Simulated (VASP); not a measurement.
# CdTe in VASP: a series of runs, part 2 of 3

VASP 6.6.1. The steps go on from the part before.

### 3 Work function, PBEsol

This run uses another cell than the first one, of 38.60 Å³/atom, 0.628 times its volume.

File INCAR:

```
  PREC = Accurate
  ENCUT = 520
  EDIFF = 1E-6
  ISMEAR = 0
  SIGMA = 0.05
  LREAL = False
  LASPH = True
  NELM = 80
  ALGO = Fast
  ISIF = 2
  LWAVE = False
  LCHARG = True
  LDIPOL = True
  IDIPOL = 3
  DIPOL = 0.5 0.5 0.500
  GGA = PS
  LVHAR = True
  LVACPOTAV = True
  KPAR = 8
```

File KPOINTS:

```
regular mesh
0
Gamma
  4 6 1
```

File POSCAR:

```
CdTe
1.0
    6.4100000000      0.0000000000      0.0000000000
    0.0000000000      4.5325544670      0.0000000000
    0.0000000000      0.0000000000     18.5976633992
Cd Te
7 7
Direct
    0.5000000000      0.5000000000      0.1344254892
    0.0000000000      0.0000000000      0.2562836593
    0.5000000000      0.5000000000      0.3781418297
    0.0000000000      0.0000000000      0.5000000000
    0.5000000000      0.5000000000      0.6218581703
    0.0000000000      0.0000000000      0.7437163407
    0.5000000000      0.5000000000      0.8655745108
    0.7500000000      0.0000000000      0.1344254892
    0.2500000000      0.5000000000      0.2562836593
    0.7500000000      0.0000000000      0.3781418297
    0.2500000000      0.5000000000      0.5000000000
    0.7500000000      0.0000000000      0.6218581703
    0.2500000000      0.5000000000      0.7437163407
    0.7500000000      0.0000000000      0.8655745108
```

Potentials or basis: VASP PAW PBE potentials, release 64 (Cd, Te).

Started as:

```
$ cat potpaw_PBE.64/Cd/POTCAR potpaw_PBE.64/Te/POTCAR > POTCAR
$ mpirun -np 8 vasp_std > vasp.out
```

OUTCAR:

```text
PREC = Accurate
   ENCUT = 520
   EDIFF = 1E-6
   ISMEAR = 0
   LREAL = False
   LASPH = True
   NELM = 80
   ISIF = 2
   GGA = PS

 ion  position               nearest neighbor table
   1  0.500  0.500  0.134-   9 2.78   8 2.78   8 2.78
   2  0.000  0.000  0.256-   8 2.78   9 2.78   9 2.78  10 2.78
   3  0.500  0.500  0.378-  10 2.78  10 2.78  11 2.78   9 2.78
   4  0.000  0.000  0.500-  11 2.78  11 2.78  12 2.78  10 2.78
   5  0.500  0.500  0.622-  12 2.78  12 2.78  11 2.78  13 2.78
   6  0.000  0.000  0.744-  14 2.78  13 2.78  13 2.78  12 2.78
   7  0.500  0.500  0.866-  13 2.78  14 2.78  14 2.78
   8  0.750  0.000  0.134-   2 2.78   1 2.78   1 2.78
   9  0.250  0.500  0.256-   1 2.78   2 2.78   2 2.78   3 2.78
  10  0.750  0.000  0.378-   3 2.78   3 2.78   4 2.78   2 2.78
  11  0.250  0.500  0.500-   4 2.78   4 2.78   5 2.78   3 2.78
  12  0.750  0.000  0.622-   5 2.78   5 2.78   4 2.78   6 2.78
  13  0.250  0.500  0.744-   7 2.78   6 2.78   6 2.78   5 2.78
  14  0.750  0.000  0.866-   6 2.78   7 2.78   7 2.78

  LATTYP: Found a simple orthorhombic cell.
 ALAT       =     4.5325544670
 B/A-ratio  =     1.4142135625
 C/A-ratio  =     4.1031307036

  Lattice vectors:

 A1 = (   0.0000000000,  -4.5325544670,   0.0000000000)
 A2 = (   6.4100000000,   0.0000000000,   0.0000000000)
 A3 = (   0.0000000000,   0.0000000000,  18.5976633992)

Analysis of symmetry for initial positions (statically):
=====================================================================
 Subroutine PRICEL returns:
 Original cell was already a primitive cell.

 Routine SETGRP: Setting up the symmetry group for a
 simple orthorhombic supercell.

 Subroutine GETGRP returns: Found  4 space group operations
 (whereof  4 operations were pure point group operations)
 out of a pool of  8 trial point group operations.
[... 161 lines left out ...]
  volume of cell :      540.33
 maximum number of plane-waves:     14619
 NGX is ok and might be reduce to    48
   NGX = 23   NGY = 17   NGZ = 69

 dipolmoment           0.000000      0.000000     -0.000000 electrons x Angstroem

 number of electron     126.0000021 magnetization

 dipolmoment           0.000000      0.000000      0.000000 electrons x Angstroem

 Free energy of the ion-electron system (eV)
  ---------------------------------------------------
  entropy T*S    EENTRO =        -0.00000000
  ext. energy  EPLUGINS =         0.00000000
  ---------------------------------------------------
  free energy    TOTEN  =       -36.42633379 eV

  energy without entropy =      -36.42633379  energy(sigma->0) =      -36.42633379

 E-fermi :   1.6392     XC(G=0):  -8.0112

 val. band max:        1.4043525576   @ k =   0.0000   0.0000   0.0000
 cond. band min:       2.0276011996   @ k =   0.0000   0.0000   0.0000
 fundamental gap:      0.6232486420
 Fermi energy:         1.6392065698

 k-point     1 :       0.0000    0.0000    0.0000
  band No.  band energies     occupation
      1      -9.9404      2.00000
      2      -9.8021      2.00000
      3      -9.6486      2.00000
      4      -9.4703      2.00000
      5      -9.4259      2.00000
      6      -9.0276      2.00000
[... 925 lines left out ...]
     74       6.0487      0.00000
     75       6.2491      0.00000

------------------------ aborting loop because EDIFF is reached ----------------------------------------

  FORCE on cell =-STRESS in cart. coord.  units (eV):
  Direction    XX          YY          ZZ          XY          YZ          ZX
  --------------------------------------------------------------------------------------
  -------------------------------------------------------------------------------------
  Total        2.7072783      3.0505650      4.7669863      0.0000000      0.0000000      0.0000000
  in kB        8.0275689      9.0454759     14.1349749      0.0000000      0.0000000      0.0000000
  external PRESSURE =      10.4026732 kB  Pullay stress =       0.0000000 kB

 VOLUME and BASIS-vectors are now :
 -----------------------------------------------------------------------------
  energy-cutoff  :      520.00
  volume of cell :      540.33
      direct lattice vectors                 reciprocal lattice vectors
     6.410000000  0.000000000  0.000000000     0.156006240  0.000000000  0.000000000
     0.000000000  4.532554467  0.000000000     0.000000000  0.220626141  0.000000000
     0.000000000  0.000000000 18.597663399     0.000000000  0.000000000  0.053770196

 POSITION                                       TOTAL-FORCE (eV/Angst)
 -----------------------------------------------------------------------------------
      3.20500      2.26628      2.50000         0.669286     -0.000000      0.645034
      0.00000      0.00000      4.76628        -0.174485      0.000000      0.023984
      3.20500      2.26628      7.03255         0.128091     -0.000000      0.044982
      0.00000      0.00000      9.29883        -0.067257     -0.000000      0.000000
      3.20500      2.26628     11.56511         0.128091     -0.000000     -0.044982
      0.00000      0.00000     13.83139        -0.174485     -0.000000     -0.023984
      3.20500      2.26628     16.09766         0.669286     -0.000000     -0.645034
      4.80750      0.00000      2.50000        -0.232851     -0.000000     -0.858153
      1.60250      2.26628      4.76628        -0.314649      0.000000     -0.235169
      4.80750      0.00000      7.03255        -0.026329     -0.000000      0.074103
      1.60250      2.26628      9.29883        -0.030870     -0.000000      0.000000
      4.80750      0.00000     11.56511        -0.026329     -0.000000     -0.074103
      1.60250      2.26628     13.83139        -0.314649      0.000000      0.235169
      4.80750      0.00000     16.09766        -0.232851     -0.000000      0.858153
 -----------------------------------------------------------------------------------
    total drift:                                0.001803     -0.000000      0.000000

  FREE ENERGIE OF THE ION-ELECTRON SYSTEM (eV)
  ---------------------------------------------------
  free  energy   TOTEN  =       -36.4263337917 eV

  energy  without entropy=      -36.4263337917  energy(sigma->0) =      -36.42633379
```

OSZICAR:

```text
N       E                     dE             d eps       ncg     rms          rms(c)
DAV:   1     0.835243075071E+03    0.83524E+03   -0.55049E+04  1800   0.144E+03
DAV:   2     0.174124916242E+02   -0.81783E+03   -0.79147E+03  1996   0.337E+02
DAV:   3    -0.375326348293E+02   -0.54945E+02   -0.54530E+02  2045   0.846E+01
DAV:   4    -0.387806488940E+02   -0.12480E+01   -0.12452E+01  2112   0.109E+01
DAV:   5    -0.388082553138E+02   -0.27606E-01   -0.27600E-01  2189   0.175E+00    0.150E+01
RMM:   6    -0.366416778962E+02    0.21666E+01   -0.50800E+00  1803   0.788E+00    0.118E+01
RMM:   7    -0.364410436021E+02    0.20063E+00   -0.23013E+00  1880   0.329E+00    0.344E+00
RMM:   8    -0.364245406165E+02    0.16503E-01   -0.14648E-01  1983   0.145E+00    0.112E+00
RMM:   9    -0.364235142831E+02    0.10263E-02   -0.25488E-02  1993   0.482E-01    0.529E-01
RMM:  10    -0.364248855485E+02   -0.13713E-02   -0.54581E-03  2083   0.210E-01    0.141E-01
RMM:  11    -0.364259302738E+02   -0.10447E-02   -0.11923E-03  2053   0.988E-02    0.773E-02
RMM:  12    -0.364261493869E+02   -0.21911E-03   -0.39854E-04  2074   0.579E-02    0.384E-02
RMM:  13    -0.364262264738E+02   -0.77087E-04   -0.97428E-05  2119   0.260E-02    0.311E-02
RMM:  14    -0.364263320552E+02   -0.10558E-03   -0.12727E-04  2096   0.291E-02    0.334E-02
RMM:  15    -0.364263325043E+02   -0.44909E-06   -0.38306E-05  2052   0.188E-02    0.953E-03
RMM:  16    -0.364263336377E+02   -0.11335E-05   -0.14048E-05  1671   0.773E-03    0.508E-03
RMM:  17    -0.364263337917E+02   -0.15392E-06   -0.15654E-06  1347   0.312E-03
   1 F= -.36426334E+02 E0= -.36426334E+02  d E =-.308093E-12
```

Run time: 2.3 min. Hardware: 8 MPI ranks of Intel Xeon Platinum 8488C (Sapphire Rapids), shared host; peak memory 0.74 GiB.

Results:

| Item | Value |
| --- | --- |
| Free energy | -36.4263 eV |
| Largest force | 0.930 eV/Å |
| Band gap on the k mesh | 0.62 eV, direct |

Forces on the atoms (eV/Å):
```
Cd   0.669  0.000  0.645
Cd  -0.174  0.000  0.024
Cd   0.128  0.000  0.045
Cd  -0.067  0.000  0.000
Cd   0.128  0.000 -0.045
Cd  -0.174  0.000 -0.024
Cd   0.669  0.000 -0.645
Te  -0.233  0.000 -0.858
Te  -0.315  0.000 -0.235
Te  -0.026  0.000  0.074
Te  -0.031  0.000  0.000
Te  -0.026  0.000 -0.074
Te  -0.315  0.000  0.235
Te  -0.233  0.000  0.858
```

Caveat: the PAW data sets were made with another functional, which shifts forces and pressure a little; spin-orbit coupling is left out, which moves the levels of the heavy elements.

### 4 Work function, PBEsol

This run uses another cell than the first one, of 48.97 Å³/atom, 0.797 times its volume.

INCAR is that of step 3.

KPOINTS is that of step 3.

File POSCAR:

```
CdTe
1.0
    6.4100000000      0.0000000000      0.0000000000
    0.0000000000      4.5325544670      0.0000000000
    0.0000000000      0.0000000000     23.5976633992
Cd Te
7 7
Direct
    0.5000000000      0.5000000000      0.2118853852
    0.0000000000      0.0000000000      0.3079235901
    0.5000000000      0.5000000000      0.4039617950
    0.0000000000      0.0000000000      0.5000000000
    0.5000000000      0.5000000000      0.5960382050
    0.0000000000      0.0000000000      0.6920764099
    0.5000000000      0.5000000000      0.7881146148
    0.7500000000      0.0000000000      0.2118853852
    0.2500000000      0.5000000000      0.3079235901
    0.7500000000      0.0000000000      0.4039617950
    0.2500000000      0.5000000000      0.5000000000
    0.7500000000      0.0000000000      0.5960382050
    0.2500000000      0.5000000000      0.6920764099
    0.7500000000      0.0000000000      0.7881146148
```

Potentials or basis: VASP PAW PBE potentials, release 64 (Cd, Te).

Started as:

```
$ cat potpaw_PBE.64/Cd/POTCAR potpaw_PBE.64/Te/POTCAR > POTCAR
$ mpirun -np 8 vasp_std > vasp.out
```

OUTCAR:

```text
PREC = Accurate
   ENCUT = 520
   EDIFF = 1E-6
   ISMEAR = 0
   LREAL = False
   LASPH = True
   NELM = 80
   ISIF = 2
   GGA = PS

 ion  position               nearest neighbor table
   1  0.500  0.500  0.212-   9 2.78   8 2.78   8 2.78
   2  0.000  0.000  0.308-  10 2.78   8 2.78   9 2.78   9 2.78
   3  0.500  0.500  0.404-   9 2.78  10 2.78  10 2.78  11 2.78
   4  0.000  0.000  0.500-  11 2.78  11 2.78  12 2.78  10 2.78
   5  0.500  0.500  0.596-  13 2.78  12 2.78  12 2.78  11 2.78
   6  0.000  0.000  0.692-  12 2.78  14 2.78  13 2.78  13 2.78
   7  0.500  0.500  0.788-  13 2.78  14 2.78  14 2.78
   8  0.750  0.000  0.212-   2 2.78   1 2.78   1 2.78
   9  0.250  0.500  0.308-   3 2.78   1 2.78   2 2.78   2 2.78
  10  0.750  0.000  0.404-   2 2.78   3 2.78   3 2.78   4 2.78
  11  0.250  0.500  0.500-   4 2.78   4 2.78   5 2.78   3 2.78
[... 1167 lines left out ...]
     0.000000000  0.000000000 23.597663399     0.000000000  0.000000000  0.042377077

 POSITION                                       TOTAL-FORCE (eV/Angst)
 -----------------------------------------------------------------------------------
      3.20500      2.26628      5.00000         0.658087     -0.000000      0.627657
      0.00000      0.00000      7.26628        -0.173056     -0.000000      0.021790
      3.20500      2.26628      9.53255         0.125874     -0.000000      0.043764
      0.00000      0.00000     11.79883        -0.068712     -0.000000     -0.000000
      3.20500      2.26628     14.06511         0.125874     -0.000000     -0.043764
      0.00000      0.00000     16.33139        -0.173056     -0.000000     -0.021790
      3.20500      2.26628     18.59766         0.658087     -0.000000     -0.627657
      4.80750      0.00000      5.00000        -0.229855     -0.000000     -0.851801
      1.60250      2.26628      7.26628        -0.310921      0.000000     -0.231934
      4.80750      0.00000      9.53255        -0.020967     -0.000000      0.069092
      1.60250      2.26628     11.79883        -0.029613     -0.000000     -0.000000
      4.80750      0.00000     14.06511        -0.020967     -0.000000     -0.069092
      1.60250      2.26628     16.33139        -0.310921      0.000000      0.231934
      4.80750      0.00000     18.59766        -0.229855     -0.000000      0.851801
 -----------------------------------------------------------------------------------
    total drift:                                0.002271      0.000000      0.000000

  FREE ENERGIE OF THE ION-ELECTRON SYSTEM (eV)
  ---------------------------------------------------
  free  energy   TOTEN  =       -36.4612583402 eV

  energy  without entropy=      -36.4612583402  energy(sigma->0) =      -36.46125834

 vacuum level on the upper side and lower side of the slab         4.942         4.942
```

stdout:

```text
POSCAR found type information on POSCAR CdTe
 POSCAR found :  2 types and      14 ions
 scaLAPACK will be used
 -----------------------------------------------------------------------------
[... 42 lines left out ...]
|     Did not find any points to average over, which means that no vacuum     |
|     field-free region was found. Please increase the size of  your cell     |
|     in the dimension of the dipole correction to obtain accurate            |
|     workfunction values.                                                    |
|                                                                             |
 -----------------------------------------------------------------------------
```

It took 3.8 min on 8 MPI ranks of Intel Xeon Platinum 8488C (Sapphire Rapids), shared host; peak memory 0.9 GiB.

Results:

* Free energy: -36.4613 eV
* Largest force: 0.909 eV/Å
* Band gap on the k mesh: 0.76 eV, direct
* Ionisation potential of the upper face: 4.87 eV

Forces on the atoms (eV/Å):
```
Cd   0.658  0.000  0.628
Cd  -0.173  0.000  0.022
Cd   0.126  0.000  0.044
Cd  -0.069  0.000  0.000
Cd   0.126  0.000 -0.044
Cd  -0.173  0.000 -0.022
Cd   0.658  0.000 -0.628
Te  -0.230  0.000 -0.852
Te  -0.311  0.000 -0.232
Te  -0.021  0.000  0.069
Te  -0.030  0.000  0.000
Te  -0.021  0.000 -0.069
Te  -0.311  0.000  0.232
Te  -0.230  0.000  0.852
```

Levels at points of the mesh, in eV from the valence-band top:
```csv
k point,band 59,band 60,band 61,band 62,band 63,band 64,band 65,band 66,band 67,band 68
"(0.00, 0.00, 0.00)",-0.33,-0.16,-0.14,-0.09,0.00,0.76,1.40,2.25,2.59,2.83
"(0.50, 0.00, 0.00)",-0.90,-0.59,-0.58,-0.46,-0.42,1.47,1.50,2.16,2.18,2.68
"(0.00, 0.50, 0.00)",-1.62,-1.30,-1.25,-0.57,-0.42,1.73,1.84,2.62,2.78,2.82
"(0.50, 0.50, 0.00)",-1.14,-1.00,-0.97,-0.62,-0.37,1.25,1.61,2.39,2.88,3.26
```

Caveat: the PAW data sets were made with another functional, which shifts forces and pressure a little; spin-orbit coupling is left out, which moves the levels of the heavy elements.

(Part 2 of 3 ends here.)

A second look at the settings:

There is a warning in the output of one of the VASP runs behind these results (CdTe, PBEsol, 4×6×1 mesh):

```
The minimum charge density times volume of the cell along the axis
of the dipole correction is larger 1E-1, which could mean that your
workfunction is not accurate as there is no field free region in
your cell. Please consider either increasing the size of your cell
along the dipole correction (vacuum dimension) or perhaps
increasing the precision of your calculation.
```

The vacuum is too thin. The density hasn't died away where the dipole correction puts its step in the potential, so the correction isn't reliable.

The run was repeated with 8 Å more vacuum around the slab, and nothing else changed.

The warning no longer appears.

|  | first run | second run |
| --- | --- | --- |
| gap on the k mesh (eV) | 0.62 | 0.76 |
| energy per atom, σ → 0 (eV) | -2.6019 | -2.6043 |
| largest force on an atom (eV/Å) | 0.930 | 0.909 |

With the change the gap rises by 0.14 eV and the energy per atom falls by 0.0024 eV. As far as this setting goes, the second run's values are the better ones. The other settings are as before, and weren't tested. A separate warning, that VASP found no points to average the vacuum level over, does appear in the second run's output, so the level should be checked against the potential. The second run is a new one, and none of those above.

Both runs used VASP 6.6.1, the later one in a build with local bug fixes that don't change this comparison. The second took 24 min on one core of an Intel Xeon 6975P-C, on a shared host.
